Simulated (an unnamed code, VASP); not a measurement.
# Cross-check of CdS (Hawleyite) between VASP and the unnamed code, part 2 of 2

Aim: how closely do two programs agree when they are given the same cell, functional and k mesh? The cell is taken from a series of runs on this material, whose earlier steps may have relaxed, scaled, displaced or heated it; both programs get it as it stands.

VASP 6.6.1 and the unnamed code.

So far: Starting point; VASP: G0W0 gap, PBE.

## (3) the unnamed code: G0W0 gap, PBE

Level of this step: the unnamed code beside VASP: G0W0 on Kohn-Sham DFT, plane waves, PBE (unnamed code).

Unnamed-code runs on PAW files that the input asks for by source.

The same cell, functional and mesh now go to the unnamed code, which takes its cutoff from its data sets.

The input, input.yaml:

```yaml
crystal:
  lattice:
    - [0.0, 2.9165, 2.9165]
    - [2.9165, 0.0, 2.9165]
    - [2.9165, 2.9165, 0.0]
  atoms:
    - { symbol: Cd, position: [0.0, 0.0, 0.0] }
    - { symbol: S, position: [0.25, 0.25, 0.25] }
kpoints:
  mp_grid: { grid: [4, 4, 4] }
hamiltonian:
  xc: pbe
  pseudopotentials: { kind: paw, source: dft }
scf:
  occupations: { method: fixed }
gw:
  n_empty_bands: 148
  ecut_chi: 120
  qp_bands: [v2, c2]
  qp_kpoints: band_edges
  screening: { model: contour_deformation }
```

The run is started by

```sh
$ dft run input.yaml --threads 3 --pin off --max-ram 92160MiB --backend cuda --events-out ev --progress --plain --runs-dir out --devices 1 --max-vram 13GiB
```

Numbers of over 12 decimals in the logs are rounded to 6 here.

The log of the run:

```text
GPUs: using 1 of 1 available (devices: 1).
Engine: dft, x86_64-unknown-linux-gnu
Pseudopotentials: kind: paw
Pseudopotential: Cd, paw, valence charge 20, recommended cutoff 520 eV (normal), Cd.paw
Pseudopotential: S, paw, valence charge 6, recommended cutoff 510 eV (normal), S.paw
Functional definition: PBE
  parameter kappa = 0.804
  parameter beta = 0.066725
  exchange = pbe_x(kappa = kappa, mu = beta*pi^2/3)
  correlation = pbe_c(beta = beta)
device memory: the entry about to start is reckoned to put 1.1 GiB on a device that reports 61.1 GiB free (of which the cap on the GPU budget leaves the run 13.0 GiB)
GPU FFT provider: cuFFT
GPU libraries: cuBLAS 13.8.2, cuFFT 12.4.0, cuSOLVER 12.3.4
Crystal: 2 atoms, lattice volume = 49.615 Å³
Basis set: ecut = 520 eV, 1363 PW (Γ)
Bands: 17, of which v1, the nominal top of the filled ones, is band 13 counted from 1 (12 counted from 0)
Symmetry: 24 space group operations
Space group: F-43m (ITA 216), of the structure as read, at distance tolerance 3.7e-5 Å
k-points: 8 of 64 (time reversal used)
Non-local potential: Cd, projectors of the file, l = 0: 3, l = 1: 3, l = 2: 2, l = 3: 2
Non-local potential: S, projectors of the file, l = 0: 2, l = 1: 2, l = 2: 2
PAW form: soft (Blöchl's): semilocal exchange-correlation on the pseudo side does not see the compensation charge
PAW one-centre angular grid: Cd, 590 points (default); XC on 64 Gauss nodes
PAW one-centre angular grid: S, 110 points (default); XC on 64 Gauss nodes
Initial density: superposition of atomic densities (chi_scale 0.1, normalization cell, long waves kept (reshape's long-wave potential 0.00 eV rms))
Initial wavefunctions: pseudopotential atomic-orbital guess
GPU buffer pool allocated for 46656 grid points (all kernels)
GPU transforms: local potential and band sums: pruned to the plane-wave sphere, on 30×36×36
Functional: x = pbe(κ = 0.804, μ = 0.219515), c = pbe(β = 0.066725)
SCF iter   1: F=—  HF=-9159.267548 eV  |F-HF|=—  |Δ(HF+E_count)|=         —  Δρ=3.16e-2  dr2=3.91e-1  ethr=3.10e-3  ⟨swp⟩=5.0  Hψ=596  notcnv=0  defer=10
preconditioner: auto → none  [insulator: Δε(μ)=1.355 eV  Ē_g=12.606 eV  n_scr=14 (ndim 8)  ℏωp=22.4 eV  f_vac=0.067  ε∞_Penn≈4.1]
SCF iter   2: F=—  HF=-9159.178136 eV  |F-HF|=—  |Δ(HF+E_count)|=   8.94e-2  Δρ=1.38e-2  dr2=4.23e-2  ethr=1.51e-3  ⟨swp⟩=2.2  Hψ=288  notcnv=0  defer=13
SCF iter   3: F=—  HF=-9159.178822 eV  |F-HF|=—  |Δ(HF+E_count)|=   6.86e-4  Δρ=5.72e-3  dr2=7.66e-3  ethr=1.63e-4  ⟨swp⟩=2.9  Hψ=229  notcnv=0  defer=13
SCF iter   4: F=—  HF=-9159.180451 eV  |F-HF|=—  |Δ(HF+E_count)|=   1.63e-3  Δρ=1.61e-3  dr2=1.36e-3  ethr=2.95e-5  ⟨swp⟩=2.6  Hψ=230  notcnv=0  defer=13
SCF iter   5: F=—  HF=-9159.180047 eV  |F-HF|=—  |Δ(HF+E_count)|=   4.03e-4  Δρ=2.26e-4  dr2=9.87e-6  ethr=5.23e-6  ⟨swp⟩=2.4  Hψ=227  notcnv=0  defer=14
SCF iter   6: F=—  HF=-9159.180055 eV  |F-HF|=—  |Δ(HF+E_count)|=   7.87e-6  Δρ=2.79e-5  dr2=3.36e-7  ethr=3.80e-8  ⟨swp⟩=2.2  Hψ=271  notcnv=0  defer=3
SCF iter   7: F=-9159.180055 eV  HF=-9159.180055 eV  |F-HF|=1.06e-8  |Δ(HF+E_count)|=   2.06e-9  Δρ=5.99e-6  dr2=8.81e-9  ethr=3.85e-10  ⟨swp⟩=6.0  Hψ=571  notcnv=0
SCF 1 converged in 7 iterations: F = -9159.180055 eV  dr2 = 8.81e-9
  greatest PAW one-centre occupation: 0.999 electrons in one spin orbital (limit 2), on the Cd atom at site 0 (counted from 0), in its partial waves of l = 0
device memory: the entry about to start is reckoned to put 1.6 GiB on a device that reports 61.0 GiB free (of which the cap on the GPU budget leaves the run 13.0 GiB)
NSCF: frozen V_eff on 8 k-points
the band table was solved once the SCF had ended and its energy, with any forces and stress, was formed, with the checks that follow a solve (755 applications of the Hamiltonian). They found nothing against the state; the energy, forces and stress were not computed again (output.eigenvalues in the input reference)
device memory: the entry about to start is reckoned to put 4.1 GiB on a device that reports 61.0 GiB free (of which the cap on the GPU budget leaves the run 13.0 GiB)
NSCF: frozen V_eff on 8 k-points
G₀W₀ screening: q 1/8
[... further progress lines ...]
device memory: the entry about to start is reckoned to put 0.4 GiB on a device that reports 56.3 GiB free (of which the cap on the GPU budget leaves the run 13.0 GiB)
NSCF: frozen V_eff on 1 k-points
SCF converged after 7 iterations
Free energy (F): -9159.180055 eV
Harris-Foulkes:  -9159.180055 eV  (|F-HF|=1.06e-8)
Internal energy: -9159.180055 eV  (E = F + TS)
E sigma→0 (E₀):  -9159.180055 eV
Fermi energy:    6.900957 eV
--- Per-component energies (eV) ---
  E_band       = -507.286819
  E_kinetic    = 835.331234
  E_local      = -5831.959937  (includes V_loc(G=0)·N_el)
  E_nonlocal   = 1659.911616
  E_hartree    = 1865.092829
  E_xc         = -296.082612
  E_vxc        = -366.286072  (∫ρ·V_xc dr)
  E_paw        = -4686.492009  (= ΣΔE_a)
  E_vpaw       = -534.468744  (= ΣTr[D̂ρ^β])
  E_aug_tail   = 0.000123  (compensation charges beyond the density's cutoff)
  E_ewald      = -2704.981299
  E_smearing   = -0.000000  (= −TS)
  E_closure    = 0.000000  (closes the sum)
  Σ components = -9159.180055   (vs F -9159.180055, Δ=0.00e0)
--- Band table (eV; the first three rows and the last of 8) ---
  k-point 0: bands = [... 9 lower, -0.3661, 6.9010, 6.9010, 6.9010, 8.0346, 13.4163, 13.4163, 13.4163]
  k-point 1: bands = [... 9 lower, -0.3618, 4.4057, 6.5042, 6.5042, 9.6708, 13.1663, 13.9192, 13.9192]
  k-point 2: bands = [... 9 lower, 0.0161, 2.4970, 6.1490, 6.1490, 9.9022, 13.8839, 13.8839, 14.3556]
  k-point 7: bands = [... 9 lower, 0.2672, 2.9968, 4.6346, 4.7125, 12.3168, 12.3207, 14.1131, 14.9282]
--- G₀W₀: contour deformation, 7 samples at zero and on the imaginary axis and 2 off it, 64 q-points, 148 empty bands' worth ---
  eigenvalues of the whole cell's RPA ε∞ on this k-mesh (on a slab, of 1 + 4πα/V) = 10.7432, 10.7432, 10.7432; static W/v taken at q = 0 is 0.093082
  bands read: the sum over 161 bands ends inside a degenerate multiplet in 1 slot, whose members it reads at an even weight; the widest, k=1: bands 161 to 162 (counted from 1) at 1/2 each
  gw.qp_kpoints: band_edges: 6 of 8 stored k-points solved, in 1 pass; an edge of the gap read off the rows below is read off those points alone
    valence top: of the k-points left out ik 5 came nearest to being solved in a further pass, in band 13 (counted from 1, as in the quasiparticle table): it holds the edge there only if its correction is more favourable than any solved in that band by at least 0.770 eV; those differ by 0.170 eV
    conduction bottom: of the k-points left out ik 4 came nearest to being solved in a further pass, in band 14 (counted from 1, as in the quasiparticle table): it holds the edge there only if its correction is more favourable than any solved in that band by at least 2.961 eV; those differ by 0.522 eV
    ik  band        ε_KS         Σx   Σc(E_QP)       V_xc       Z   E_QP_lin       E_QP  E_QP is
     0    12      6.9010   -21.0432     2.3599   -18.1130  0.7268     6.3106     6.3306  root
     0    13      6.9010   -21.0432     2.3599   -18.1130  0.7268     6.3106     6.3306  root
     0    14      8.0346    -8.4322    -3.8587   -12.3963  0.7634     8.1405     8.1400  root
     0    15     13.4163    -6.4711    -4.5745   -11.3524  0.7484    13.7278    13.7230  root
     1    12      6.5042   -20.4326     2.4408   -17.3860  0.7246     5.8746     5.8984  root
     1    13      6.5042   -20.4326     2.4408   -17.3860  0.7246     5.8746     5.8984  root
     1    14      9.6708    -8.5959    -4.0492   -12.8492  0.7555     9.8767     9.8748  root
     1    15     13.1663    -6.9876    -4.5345   -11.7491  0.7405    13.3958    13.3933  root
     2    12      6.1490   -19.8870     2.5290   -16.7229  0.7219     5.4866     5.5139  root
     2    13      6.1490   -19.8870     2.5290   -16.7229  0.7219     5.4866     5.5139  root
     2    14      9.9022    -8.0455    -4.1640   -12.4454  0.7607    10.1408    10.1382  root
     2    15     13.8839    -6.6198    -4.5735   -11.4723  0.7422    14.1670    14.1629  root
     3    12      5.8801   -19.5452     2.5748   -16.3161  0.7204     5.1957     5.2258  root
     3    13      5.8801   -19.5452     2.5748   -16.3161  0.7204     5.1957     5.2258  root
     3    14     10.4863    -8.7554    -4.0602   -13.0103  0.7487    10.6827    10.6810  root
     3    15     11.7081    -6.9260    -4.2944   -11.4703  0.7589    11.9611    11.9580  root
     6    12      5.0217   -18.2744     2.7995   -14.7684  0.7105     4.2765     4.3153  root
     6    13      5.0217   -18.2744     2.7995   -14.7684  0.7105     4.2765     4.3153  root
     6    14     10.4450    -6.4638    -3.7555   -10.2149  0.7696    10.4405    10.4405  root
     6    15     11.2448    -8.7087    -4.2743   -13.3126  0.7535    11.5800    11.5744  root
     7    12      4.6346   -17.0508     2.7535   -13.5769  0.7078     3.8717     3.9142  root
     7    13      4.7125   -19.0474     2.9829   -15.3239  0.7090     3.9264     3.9719  root
     7    14     12.3168    -9.7652    -4.8889   -15.1719  0.7280    12.8518    12.8346  root
     7    15     12.3207    -7.3276    -4.0441   -11.4836  0.7511    12.4331    12.4325  root
```

Elapsed: 16 s, on 1 × NVIDIA H100 80GB HBM3 (shared by up to 6 runs) with 3 threads of AMD EPYC 7R13 (Zen 3), shared host; peak memory 1.1 GiB.

The column dr2 measures how far the density is from self-consistency, as an energy; F and HF (Harris–Foulkes) agree once it is small.

## (4) Differences

Known differences besides the potentials themselves: fixed occupations in the unnamed code, narrow Gaussian smearing in VASP; the cutoff is 520 eV in the unnamed code and 380 eV in VASP; VASP leaves aspherical gradient terms in its spheres out (LASPH is not set), the unnamed code keeps them; the unnamed code integrates over frequency by contour deformation, VASP on a grid of NOMEGA points; the unnamed code's G0W0 levels solve the quasiparticle equation, VASP's are linearised. Total energies have different zeros and are not compared.

The two programs side by side:

| quantity | unnamed code | VASP | difference |
| --- | --- | --- | --- |
| G0W0 gap on the mesh (eV) | 1.81 | 2.20 | -0.39 |
| Kohn-Sham gap under it (eV) | 1.13 | 1.13 | +0.01 |

VASP's log warns that its frequency grid doesn't suit quasiparticle energies on this mesh.

## (5) What came out

| Quantity | Value |
| --- | --- |
| difference in G0W0 gap on the mesh (G0W0 gap, PBE) | -0.39 eV |

What this shows: The difference in G0W0 gap on the mesh is -0.39 eV (G0W0 gap, PBE). Part of the difference in the G0W0 gap can come from VASP's linearised levels. Such differences can come from data sets, numerical settings and the points named under the comparisons, not from the functional's error against experiment.

## Correction: the frequency grid was too coarse

The main run discussed here is shown in an earlier part, not in this one.

The log of VASP's G0W0 run flags a fault:

```text
 -----------------------------------------------------------------------------
|                                                                             |
|           W    W    AA    RRRRR   N    N  II  N    N   GGGG   !!!           |
|           W    W   A  A   R    R  NN   N  II  NN   N  G    G  !!!           |
|           W    W  A    A  R    R  N N  N  II  N N  N  G       !!!           |
|           W WW W  AAAAAA  RRRRR   N  N N  II  N  N N  G  GGG   !            |
|           WW  WW  A    A  R   R   N   NN  II  N   NN  G    G                |
|           W    W  A    A  R    R  N    N  II  N    N   GGGG   !!!           |
|                                                                             |
|     Automatic setting of frequency mesh for GW failed. Frequency mesh       |
|     properly not suitable for determining QP energies. Consider             |
|     increasing number of kpoints.                                           |
|                                                                             |
 -----------------------------------------------------------------------------
```

NOMEGA = 64 has to cover frequencies up to 235 eV, and near 10 eV its points are 1.01 eV apart. Its first step, 1.09 eV, is too large beside a starting gap of 1.13 eV. The warning suggests more k points, but the grid itself can be refined on the same mesh. Unless CSHIFT is set, fewer frequencies also mean a wider broadening of the response, and a wide broadening shifts the quasiparticle levels.

The rerun takes more frequencies, sets the end of the grid's dense part (OMEGAMAX), and fixes CSHIFT so that grid and broadening can be tested one at a time. After a fresh ground state and empty bands, the GW step runs with these changes:

```diff
-NOMEGA = 64
+NOMEGA = 384
+KPAR = 2
+MAXMEM = 1400
+OMEGAMAX = 30
+CSHIFT = 0.2
```

MAXMEM only caps each rank's memory and KPAR shares the k points among the ranks. Started by `mpirun -np 14 vasp_std`, it gives these band edges in OUTCAR:

```text
 k-point   1 :       0.0000    0.0000    0.0000
  band No.  KS-energies  QP-energies   sigma(KS)   V_xc(KS)     V^pw_x(r,r')   Z            occupation Imag(sigma)
    ...
     13       2.8923       2.3225     -16.0956     -15.3118     -18.2299       0.7269       2.0000       0.0464
     14       4.0198       4.1541     -10.4199     -10.5972      -6.6314       0.7573       0.0000      -0.0528
```

The series that tests it:

| run | NOMEGA | OMEGAMAX (eV) | CSHIFT (eV) | spacing near 10 eV (eV) | grid warning | gap (eV) |
| --- | --- | --- | --- | --- | --- | --- |
| first run | 64 | default | default | 1.01 | yes | 2.201 |
| the same again | 64 | default | default | 1.01 | yes | 2.201 |
| test | 192 | 30 | 0.4 | 0.30 | no | 1.878 |
| test | 192 | 30 | 0.2 | 0.30 | no | 1.827 |
| rerun | 384 | 30 | 0.2 | 0.15 | no | 1.832 |
| test | 384 | 30 | 0.1 | 0.15 | no | 1.821 |

Doubling the grid from 192 to 384 points moves the gap by 5 meV, and the warning is gone. Halving the broadening from 0.4 to 0.2 eV moves it by 51 meV, and halving it again by 11 meV. That leaves about 0.03 eV of doubt from the frequency integration. The first run was on 1 × NVIDIA H100 80GB HBM3 (shared with other runs) with 1 MPI rank × 4 threads of AMD EPYC 7R13 (Zen 3), shared host. The new runs used another build of VASP 6.6.1, on 14 MPI ranks of AMD EPYC (Zen 4) in a virtual machine, shared host.

The quasiparticle gap on this mesh is 1.83 eV, not 2.20 eV: the first grid put it 0.37 eV (20 %) too high. The GW correction to the starting gap is +0.70 eV in place of +1.07 eV. Anything else that rests on VASP's first quasiparticle levels still carries the first grid's error. The reruns keep the bands, response cutoff and k mesh of the first, so they say nothing about convergence in those.

Beside the unnamed code, whose run is unchanged:

| quantity (eV) | unnamed code | VASP, first | VASP, rerun | difference, first | difference, rerun |
| --- | --- | --- | --- | --- | --- |
| G0W0 gap | 1.81 | 2.20 | 1.83 | -0.39 | -0.02 |

The two programs' G0W0 gaps were 0.39 eV apart, and now are 0.02 eV apart. Most of the first difference came from VASP's frequency grid.

[Lines on the potential files, build, host, timing and source positions are cut from VASP's logs without a mark.]

[Logs are printed without paths, hosts, clocks, repeated set-up lines and the standing remarks that a program may print on its own settings, such as how far it seeks lower states.]

[Hosts, paths, dates, database ids (printed as entryN), source tags and the programs' standing remarks are cut or masked in the printed files.]
